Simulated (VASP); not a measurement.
# Mesh, vacuum, cutoff and functional for Sr(110), part 5 of 5

Aim: find which settings matter for a slab model of Sr(110), and what they cost.

VASP 6.6.1, plane waves and PAW; the level of theory is named at each step.

So far, highest filled level below the vacuum (eV): step 2 (the base run, PBEsol) 2.57; step 12 (a lower cutoff, ENCUT 280, PBEsol) 2.57; step 13 (another smearing width, SIGMA 0.02, PBEsol) 2.58; step 14 (another smearing width, SIGMA 0.4, PBEsol) 2.60; step 16 (another level, functional LDA, disp none) 2.67.

### 17. Another level, functional PBE, disp none

This step: PBE; plane waves and PAW (Sr_sv) (VASP 6.6.1).

Contents of INCAR:

```
SYSTEM = Sr
PREC = Normal
ENCUT = 350
EDIFF = 1E-06
NELM = 120
ISMEAR = 1
SIGMA = 0.1
LREAL = .FALSE.
ALGO = Normal
GGA = PE
NBANDS = 43
LORBIT = 11
LWAVE = .FALSE.
LCHARG = .FALSE.
KPAR = 2
NCORE = 2
IDIPOL = 3
LDIPOL = .TRUE.
DIPOL = 0.5 0.5 0.5
LVHAR = .TRUE.
LVACPOTAV = .TRUE.
```

Contents of POSCAR:

```
Sr
1.0
    6.0800000000      0.0000000000      0.0000000000
    0.0000000000      4.2992092296      0.0000000000
    0.0000000000      0.0000000000     30.8976276888
Sr
7
Direct
    0.0000000000      0.0000000000      0.2912844989
    0.5000000000      0.5000000000      0.3608563326
    0.0000000000      0.0000000000      0.4304281663
    0.5000000000      0.5000000000      0.5000000000
    0.0000000000      0.0000000000      0.5695718337
    0.5000000000      0.5000000000      0.6391436674
    0.0000000000      0.0000000000      0.7087155011
```

Contents of KPOINTS:

```
Automatic mesh
0
Gamma
4 6 1
0 0 0
```

The projector-augmented-wave data sets are Sr_sv (PBE family, release 64).

On the command line:

```sh
$ mpirun -np 4 vasp_std
```

Log:

```text
[banner, memory and clock lines left out]
running    4 mpi-ranks, on    1 nodes
[...]
LDA part: xc-table for (Slater+PW92), standard interpolation
 POSCAR, INCAR and KPOINTS ok, starting setup
[...]
entering main loop
       N       E                     dE             d eps       ncg     rms          rms(c)
DAV:   1     0.337914928308E+03    0.33791E+03   -0.27645E+04  1520   0.921E+02
DAV:   2     0.316769851589E+02   -0.30624E+03   -0.30216E+03  1180   0.243E+02
DAV:   3    -0.590425621822E+01   -0.37581E+02   -0.37327E+02  1445   0.505E+01
DAV:   4    -0.108934798270E+02   -0.49892E+01   -0.49483E+01  1736   0.196E+01
[...]
DAV:  24    -0.101072315176E+02   -0.24565E-05   -0.34335E-07   719   0.129E-03    0.704E-04
DAV:  25    -0.101072330981E+02   -0.15805E-05   -0.17048E-07   692   0.605E-04    0.151E-03
DAV:  26    -0.101072338098E+02   -0.71165E-06   -0.29530E-08   615   0.501E-04
 [... a notice as in an earlier step ...]

   1 F= -.10107234E+02 E0= -.10102673E+02  d E =-.136815E-01
```

Wall time 85 s (4 MPI ranks of AMD EPYC 7R43, shared host); peak memory 0.87 GiB.

Parts of OUTCAR (step 17):

```text
  Total       -1.7505538     -0.5056317     -1.0724299      0.0000000      0.0000000      0.0000000
  in kB       -3.4727119     -1.0030616     -2.1274638      0.0000000      0.0000000      0.0000000
  external PRESSURE =      -2.2010791 kB  Pullay stress =       0.0000000 kB

 POSITION                                       TOTAL-FORCE (eV/Angst)
 -----------------------------------------------------------------------------------
      0.00000      0.00000      9.00000         0.000000     -0.000000      0.082035
      3.04000      2.14960     11.14960        -0.000000     -0.000000      0.032278
      0.00000      0.00000     13.29921         0.000000     -0.000000     -0.071168
      3.04000      2.14960     15.44881         0.000000     -0.000000     -0.000000
      0.00000      0.00000     17.59842         0.000000      0.000000      0.071168
      3.04000      2.14960     19.74802         0.000000     -0.000000     -0.032278
      0.00000      0.00000     21.89763        -0.000000     -0.000000     -0.082035
 -----------------------------------------------------------------------------------
    total drift:                                0.000000      0.000000      0.000000

  FREE ENERGIE OF THE ION-ELECTRON SYSTEM (eV)
  ---------------------------------------------------
  free  energy   TOTEN  =       -10.1072338098 eV

  energy  without entropy=      -10.0935522921  energy(sigma->0) =      -10.10267330

[... 2 parts as in an earlier step ...]

[... 1 further part left out ...]
[key lines of the parts left out:]
E-fermi :  -0.4856
```

Against the base run its depth below the vacuum changes by -0.04 eV.

### 18. Another level, functional RPBE, disp none

This step: RPBE; plane waves and PAW (Sr_sv) (VASP 6.6.1).

INCAR, as its differences from that of step 17:

```diff
@@ -9,3 +9,3 @@
 ALGO = Normal
-GGA = PE
+GGA = RP
 NBANDS = 43
```

POSCAR is that of step 17.

KPOINTS is that of step 17.

On the command line:

```sh
$ mpirun -np 4 vasp_std
```

Log:

```text
[... set-up lines as in an earlier step ...]
 entering main loop
       N       E                     dE             d eps       ncg     rms          rms(c)
DAV:   1     0.339062276425E+03    0.33906E+03   -0.27641E+04  1520   0.921E+02
DAV:   2     0.324508947824E+02   -0.30661E+03   -0.30252E+03  1180   0.243E+02
DAV:   3    -0.484920931446E+01   -0.37300E+02   -0.37050E+02  1445   0.504E+01
DAV:   4    -0.972878404743E+01   -0.48796E+01   -0.48363E+01  1744   0.194E+01
[...]
DAV:  21    -0.900379841039E+01   -0.27968E-04   -0.77418E-06   855   0.377E-03    0.318E-03
DAV:  22    -0.900380627275E+01   -0.78624E-05   -0.42431E-06   856   0.250E-03    0.171E-03
DAV:  23    -0.900380714655E+01   -0.87380E-06   -0.56449E-07   791   0.132E-03
 [... a notice as in an earlier step ...]

   1 F= -.90038071E+01 E0= -.89986169E+01  d E =-.155709E-01
```

It took 89 s on 4 MPI ranks; peak memory 0.88 GiB.

From OUTCAR (step 18):

```text
  Total       -0.1423323      1.1797909      0.2695838      0.0000000      0.0000000      0.0000000
  in kB       -0.2823559      2.3404444      0.5347948      0.0000000      0.0000000      0.0000000
  external PRESSURE =       0.8642944 kB  Pullay stress =       0.0000000 kB

 POSITION                                       TOTAL-FORCE (eV/Angst)
 -----------------------------------------------------------------------------------
      0.00000      0.00000      9.00000        -0.000000      0.000000     -0.004987
      3.04000      2.14960     11.14960        -0.000000      0.000000      0.007118
      0.00000      0.00000     13.29921        -0.000000      0.000000     -0.071290
      3.04000      2.14960     15.44881        -0.000000      0.000000     -0.000000
      0.00000      0.00000     17.59842        -0.000000     -0.000000      0.071290
      3.04000      2.14960     19.74802        -0.000000      0.000000     -0.007118
      0.00000      0.00000     21.89763         0.000000     -0.000000      0.004987
 -----------------------------------------------------------------------------------
    total drift:                                0.000000      0.000000      0.000000

  FREE ENERGIE OF THE ION-ELECTRON SYSTEM (eV)
  ---------------------------------------------------
  free  energy   TOTEN  =        -9.0038071466 eV

  energy  without entropy=       -8.9882362715  energy(sigma->0) =       -8.99861685

[... 2 parts as in an earlier step ...]

[... 1 further part left out ...]
[key lines of the parts left out:]
E-fermi :  -0.3993
```

Against the base run its depth below the vacuum changes by -0.12 eV.

### 19. Another level, functional optB88-vdW, disp nonlocal

This step: optB88-vdW; plane waves and PAW (Sr_sv) (VASP 6.6.1).

INCAR, as its differences from that of step 18:

```diff
@@ -9,3 +9,8 @@
 ALGO = Normal
-GGA = RP
+GGA = BO
+AGGAC = 0
+LUSE_VDW = .TRUE.
+PARAM1 = 0.1833333333
+PARAM2 = 0.22
+LASPH = .TRUE.
 NBANDS = 43
```

POSCAR is that of step 18.

KPOINTS is that of step 18.

On the command line:

```sh
$ mpirun -np 4 vasp_std
```

Log:

```text
[banner, memory and clock lines left out]
running    4 mpi-ranks, on    1 nodes
[...]
|                                                                             |
|               ----> ADVICE to this user running VASP <----                  |
|                                                                             |
|     You have switched on vdW-DFT.                                           |
|     This routine was written and supplied by Jiri Klimes. We recommend      |
|     that you carefully read and cite the following publications:            |
|       J. Klimes, D.R. Bowler, A. Michelides                                 |
|          J. Phys.: Cond Matt. 22 022201 (2010)                              |
|       J. Klimes, D.R. Bowler, A. Michelides                                 |
|          Phys. Rev. B. 83, 195131 (2011)                                    |
|     and references therein.                                                 |
|                                                                             |

 [... a notice as in an earlier step ...]

 LDA part: xc-table for (Slater+PW92), standard interpolation
 POSCAR, INCAR and KPOINTS ok, starting setup
[...]
entering main loop
       N       E                     dE             d eps       ncg     rms          rms(c)
DAV:   1     0.350423047268E+03    0.35042E+03   -0.27678E+04  1528   0.921E+02
DAV:   2     0.492662153978E+02   -0.30116E+03   -0.29729E+03  1172   0.241E+02
DAV:   3     0.110704944649E+02   -0.38196E+02   -0.37924E+02  1461   0.500E+01
DAV:   4     0.590285337071E+01   -0.51676E+01   -0.51278E+01  1728   0.197E+01
[...]
DAV:  24     0.662455393911E+01   -0.43398E-04   -0.13303E-05  1065   0.134E-02    0.635E-04
DAV:  25     0.662455252792E+01   -0.14112E-05   -0.97656E-07   759   0.177E-03    0.494E-04
DAV:  26     0.662455225012E+01   -0.27780E-06   -0.23614E-07   724   0.127E-03
 [... a notice as in an earlier step ...]

   1 F= 0.66245523E+01 E0= 0.66271139E+01  d E =-.768509E-02
```

Wall time 3.4 min (4 MPI ranks); peak memory 1.8 GiB.

OUTCAR, selected parts (step 19):

```text
  Total       -3.0330337     -1.7540237     -2.0281344     -0.0000000      0.0000000      0.0000000
  in kB       -6.0168686     -3.4795953     -4.0233704     -0.0000000      0.0000000      0.0000000
  external PRESSURE =      -4.5066114 kB  Pullay stress =       0.0000000 kB

 POSITION                                       TOTAL-FORCE (eV/Angst)
 -----------------------------------------------------------------------------------
      0.00000      0.00000      9.00000         0.000000     -0.000000      0.128972
      3.04000      2.14960     11.14960         0.000000     -0.000000      0.063927
      0.00000      0.00000     13.29921         0.000000      0.000000     -0.057165
      3.04000      2.14960     15.44881         0.000000     -0.000000      0.000000
      0.00000      0.00000     17.59842         0.000000     -0.000000      0.057165
      3.04000      2.14960     19.74802         0.000000     -0.000000     -0.063927
      0.00000      0.00000     21.89763         0.000000     -0.000000     -0.128972
 -----------------------------------------------------------------------------------
    total drift:                                0.000000      0.000000      0.000000

  FREE ENERGIE OF THE ION-ELECTRON SYSTEM (eV)
  ---------------------------------------------------
  free  energy   TOTEN  =         6.6245522501 eV

  energy  without entropy=        6.6322373449  energy(sigma->0) =        6.62711395

[... 2 parts as in an earlier step ...]

[... 1 further part left out ...]
[key lines of the parts left out:]
E-fermi :  -0.5889
```

Against the base run its depth below the vacuum changes by +0.13 eV.

### 20. Another level, functional r2SCAN, disp none

This step: r2SCAN; plane waves and PAW (Sr_sv) (VASP 6.6.1).

INCAR, as its differences from that of step 19:

```diff
@@ -9,7 +9,3 @@
 ALGO = Normal
-GGA = BO
-AGGAC = 0
-LUSE_VDW = .TRUE.
-PARAM1 = 0.1833333333
-PARAM2 = 0.22
+METAGGA = R2SCAN
 LASPH = .TRUE.
```

POSCAR is that of step 19.

KPOINTS is that of step 19.

On the command line:

```sh
$ mpirun -np 4 vasp_std
```

Log:

```text
[banner, memory and clock lines left out]
running    4 mpi-ranks, on    1 nodes
[...]
[... a notice as in an earlier step ...]

 LDA part: xc-table for (None), standard interpolation
 POSCAR, INCAR and KPOINTS ok, starting setup
[...]
entering main loop
       N       E                     dE             d eps       ncg     rms          rms(c)
DAV:   1     0.224781587119E+03    0.22478E+03   -0.28303E+04  1520   0.938E+02
DAV:   2    -0.814735982996E+02   -0.30626E+03   -0.30229E+03  1172   0.247E+02
DAV:   3    -0.122736402322E+03   -0.41263E+02   -0.40971E+02  1474   0.510E+01
DAV:   4    -0.130848067210E+03   -0.81117E+01   -0.80480E+01  1800   0.226E+01
[...]
DAV:  25    -0.104210518266E+03   -0.18155E-05   -0.37428E-07   710   0.254E-03    0.282E-04
DAV:  26    -0.104210519349E+03   -0.10828E-05   -0.18741E-07   689   0.211E-03    0.221E-04
DAV:  27    -0.104210518433E+03    0.91576E-06   -0.21970E-07   686   0.218E-03
 [... a notice as in an earlier step ...]

   1 F= -.10421052E+03 E0= -.10420727E+03  d E =-.973245E-02
```

Wall time 3.9 min (4 MPI ranks); peak memory 0.95 GiB.

OUTCAR, selected parts (step 20):

```text
  Total       -0.7887730      0.4484896     -0.3608620      0.0000000      0.0000000      0.0000000
  in kB       -1.5647512      0.8897043     -0.7158705      0.0000000      0.0000000      0.0000000
  external PRESSURE =      -0.4636391 kB  Pullay stress =       0.0000000 kB

 POSITION                                       TOTAL-FORCE (eV/Angst)
 -----------------------------------------------------------------------------------
      0.00000      0.00000      9.00000        -0.000000      0.000000      0.036418
      3.04000      2.14960     11.14960         0.000000      0.000000      0.013333
      0.00000      0.00000     13.29921        -0.000000      0.000000     -0.068319
      3.04000      2.14960     15.44881        -0.000000      0.000000      0.000000
      0.00000      0.00000     17.59842        -0.000000     -0.000000      0.068319
      3.04000      2.14960     19.74802        -0.000000      0.000000     -0.013333
      0.00000      0.00000     21.89763         0.000000      0.000000     -0.036418
 -----------------------------------------------------------------------------------
    total drift:                                0.000000      0.000000      0.000000

  FREE ENERGIE OF THE ION-ELECTRON SYSTEM (eV)
  ---------------------------------------------------
  free  energy   TOTEN  =      -104.2105184329 eV

  energy  without entropy=     -104.2007859805  energy(sigma->0) =     -104.20727428

[... 2 parts as in an earlier step ...]

[... 1 further part left out ...]
[key lines of the parts left out:]
E-fermi :  -0.4881
```

Against the base run its depth below the vacuum changes by -0.02 eV.

### 21. Side by side

Times are for 4 MPI ranks of AMD EPYC 7R43, shared host. The series side by side:

| no. | functional | highest filled level below the vacuum (eV) | time | memory (GiB) |
| --- | --- | --- | --- | --- |
| 1 | LDA | 2.666 | 1.9 min | 0.79 |
| 2 | PBE | 2.535 | 85 s | 0.87 |
| 3 | RPBE | 2.451 | 89 s | 0.88 |
| 4 | optB88-vdW | 2.705 | 3.4 min | 1.8 |
| 5 | r2SCAN | 2.554 | 3.9 min | 0.95 |

### 22. All runs together

This step: slab, study of settings, base PBEsol; plane waves and PAW (VASP 6.6.1).

Derived from the runs above.

Numbers from this step:

```yaml
highest_filled_level_below_the_vacuum: 2.570 eV
```

Energies of other functionals are not comparable and are left out. All runs:

| change from the base run | level below the vacuum (eV) | shift (eV) | energy change (meV/atom) | core seconds |
| --- | --- | --- | --- | --- |
| base | 2.57 | 0 | 0 | 424 |
| mesh 1 x 2 | 2.7 | 0.13 | -152.6 | 88 |
| mesh 2 x 4 | 2.582 | 0.012 | -16.8 | 252 |
| mesh 6 x 9 | 2.561 | -0.009 | -1.7 | 664 |
| vacuum 5 A | - | - | -48.5 | 208 |
| vacuum 8 A | - | - | -2.9 | 236 |
| vacuum 24 A | 2.571 | 0.001 | 0 | 476 |
| cutoff 210 eV | 2.566 | -0.004 | -10.3 | 184 |
| cutoff 280 eV | 2.568 | -0.002 | -2.5 | 308 |
| smearing 0.02 eV | 2.584 | 0.014 | 0.9 | 404 |
| smearing 0.4 eV | 2.6 | 0.03 | -4.4 | 392 |
| LDA | 2.666 | 0.096 | - | 448 |
| PBE | 2.535 | -0.036 | - | 340 |
| RPBE | 2.451 | -0.119 | - | 356 |
| optB88-vdW | 2.705 | 0.135 | - | 808.4 |
| r2SCAN | 2.554 | -0.016 | - | 940.4 |

### 23. Results

```
highest filled level below the vacuum : 2.57 eV
```

The base run puts the highest filled level 2.57 eV below the vacuum at the upper face. Among the meshes tried the largest shift is 0.13 eV (mesh 1 x 2, at 0.21 times the cost). The vacuum widths shift it by about 0.01 eV or less. The lower cutoffs shift it by about 0.01 eV or less. Among the smearing widths the largest shift is 0.03 eV (smearing 0.4 eV, at 0.92 times the cost). With vacuum 5 A and vacuum 8 A the program printed no vacuum level, so no level is given there, and the line on vacuum widths holds for the others alone. The functionals span 0.25 eV, from RPBE to optB88-vdW. The program warns that it found no field-free region at its default tolerance, also in runs whose level could not be checked against a flat part of the potential; that adds doubt to those levels. The thickness of the slab was not varied, and the small cell can't reconstruct. Costs come from a shared host, and the base run also writes a finer density of states, so small ratios mean little. All runs hold the atoms as cut and share one family of PAW data sets, so relaxation and each functional's own lattice are left out. LASPH is on in the runs with optB88-vdW and r2SCAN and off in those with LDA, PBE, PBEsol and RPBE, so these rows differ in more than the functional. In 1 of the runs the program warns that the highest band is occupied, so too few bands may distort their numbers, and shifts that rest on them are no clean test of a setting.

### A check: too few bands

The run discussed here is shown in an earlier part, not in this one.

The log of the single point of Sr at PBEsol with SIGMA = 0.4 has this warning:

```text
 -----------------------------------------------------------------------------
|                                                                             |
|               ----> ADVICE to this user running VASP <----                  |
|                                                                             |
|     Your highest band is occupied at some k-points! Unless you are          |
|     performing a calculation for an insulator or semiconductor, without     |
|     unoccupied bands, you have included TOO FEW BANDS!! Please increase     |
|     the parameter NBANDS in file INCAR to ensure that the highest band      |
|     is unoccupied at all k-points. It is always recommended to include      |
|     a few unoccupied bands to accelerate the convergence of                 |
|     molecular-dynamics runs (even for insulators or semiconductors),        |
|     since the presence of unoccupied bands improves wavefunction            |
|     prediction and helps to suppress 'band-crossings'.                      |
|                                                                             |
 -----------------------------------------------------------------------------
```

With 43 bands, the top one holds electrons at some k points. With no empty band above it, the run can't tell whether further states should hold some too. If they should, the Fermi level and all that follows from it are off.

The log of the same run has this warning:

```text
 -----------------------------------------------------------------------------
|                                                                             |
|           W    W    AA    RRRRR   N    N  II  N    N   GGGG   !!!           |
|           W    W   A  A   R    R  NN   N  II  NN   N  G    G  !!!           |
|           W    W  A    A  R    R  N N  N  II  N N  N  G       !!!           |
|           W WW W  AAAAAA  RRRRR   N  N N  II  N  N N  G  GGG   !            |
|           WW  WW  A    A  R   R   N   NN  II  N   NN  G    G                |
|           W    W  A    A  R    R  N    N  II  N    N   GGGG   !!!           |
|                                                                             |
|     Did not find any points to average over, which means that no vacuum     |
|     field-free region was found. Please increase the size of  your cell     |
|     in the dimension of the dipole correction to obtain accurate            |
|     workfunction values.                                                    |
|                                                                             |
 -----------------------------------------------------------------------------
```

Levels are measured from the potential in the vacuum, so it has to be flat there. Widening the vacuum shows whether it was wide enough.

The rerun has more bands and has 16 Å more vacuum, with the slab unchanged. Changes to INCAR:

```diff
-NBANDS = 43
+NBANDS = 72
```

The runs of the test:

| run | bands | cell height (Å) | work function, upper face (eV) | wall time |
| --- | --- | --- | --- | --- |
| first run | 43 | 30.9 | 2.600 | 98 s |
| the same again | 43 | 30.9 | 2.600 | 88 s |
| test | 56 | 38.9 | 2.599 | 2.2 min |
| rerun | 72 | 46.9 | 2.600 | 3.3 min |

The last step of the series changes these results by at most 0.001 eV, which is about how well the rerun is converged in these settings. The warning on the bands is gone from the rerun's log. The warning on the vacuum is gone from the rerun's log. The first run was on 4 MPI ranks of AMD EPYC 7R43 (Zen 3), shared host. The new runs used another build of VASP 6.6.1, on 4 MPI ranks of AMD EPYC (Zen 4) in a virtual machine, shared host.

The tabulated results hardly change.

[Lines on the potential files, build, host, timing and source positions are cut from VASP's logs without a mark.]

[Logs are printed without paths, hosts, clocks, repeated set-up lines and the standing remarks that a program may print on its own settings, such as how far it seeks lower states.]

[Hosts, paths, dates, database ids (printed as entryN), source tags and the programs' standing remarks are cut or masked in the printed files.]

[Runs that stopped without an error message from VASP are left out.]

[In band tables of VASP the shares of atoms and orbitals are scaled to a sum of 1 inside the atoms' spheres.]
